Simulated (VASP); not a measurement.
MgO:

```
Mg O
1.0
     0.00000    2.13515    2.13515
     2.13515    0.00000    2.13515
     2.13515    2.13515    0.00000
Mg O
1 1
Direct
  0.00000 0.00000 0.00000
  0.48829 0.48829 0.51171
```

This cell differs from its parent crystal: all O atoms moved -0.050 Å, as atom 2 along Cartesian [0 0 1].

Base run:

```yaml
Program: VASP 6.6.1
Functional: LDA
Potentials_or_basis: VASP PAW LDA potentials, release 64 (Mg_sv, O)
Cutoff: 600 eV
k_mesh: 10 × 10 × 10
Occupations: gaussian, width 0.05 eV
Spin: no spin polarisation
```

Its results: band gap on the k mesh 4.29 eV, direct; pressure -11.2 GPa; largest force 0.212 eV/Å.

Task: The run is repeated on the same cell with these changes: potentials or basis from VASP PAW LDA potentials, release 64 (Mg_sv, O) to VASP PAW LDA potentials, release 64 (Mg, O); cutoff from 600 eV to 520 eV; further incar settings from ALGO = Normal; EDIFF = 1e-06; NBANDS = 15 to ALGO = Normal; EDIFF = 1e-06; NBANDS = 11; valence electrons from 16 to 8. What comes out?

Result: Band gap on the k mesh 4.27 eV, direct; pressure -13.0 GPa; largest force 0.207 eV/Å.

Caveats: the cutoff is under 1.25 times the usual one of these potentials, so pressure, stress and relaxed cells hold a basis-set (Pulay) error (some runs).


Checking the settings:

A setting needs another look in one of the VASP runs behind these results (MgO, LDA, 10×10×10 mesh, Mg_sv). ENCUT = 600 eV leaves little margin over the default cutoff (ENMAX) of the Mg_sv potential. An incomplete basis shows most in the stress, where it acts as a false pressure (Pulay stress), and so also in a relaxed cell. The usual choice for stresses is about 1.3 times the largest ENMAX.

The run was repeated with this line in the INCAR, and nothing else changed:

```
ENCUT = 650
```

|  | first run | second run |
| --- | --- | --- |
| pressure (GPa) | -11.23 | -11.57 |
| gap on the k mesh (eV) | 4.29 | 4.29 |
| largest force on an atom (eV/Å) | 0.212 | 0.211 |

With the change the pressure falls by 0.34 GPa. As far as this setting goes, the second run's values are the better ones. The other settings and the input cell are as before, and weren't tested.

Both runs used VASP 6.6.1, the later one in a build with local bug fixes that don't change this comparison. The second took 25 s on one core of an Intel Xeon Platinum 8375C, on a shared host.

The runs were started with `mpirun -np 1 vasp_std > vasp.out`.
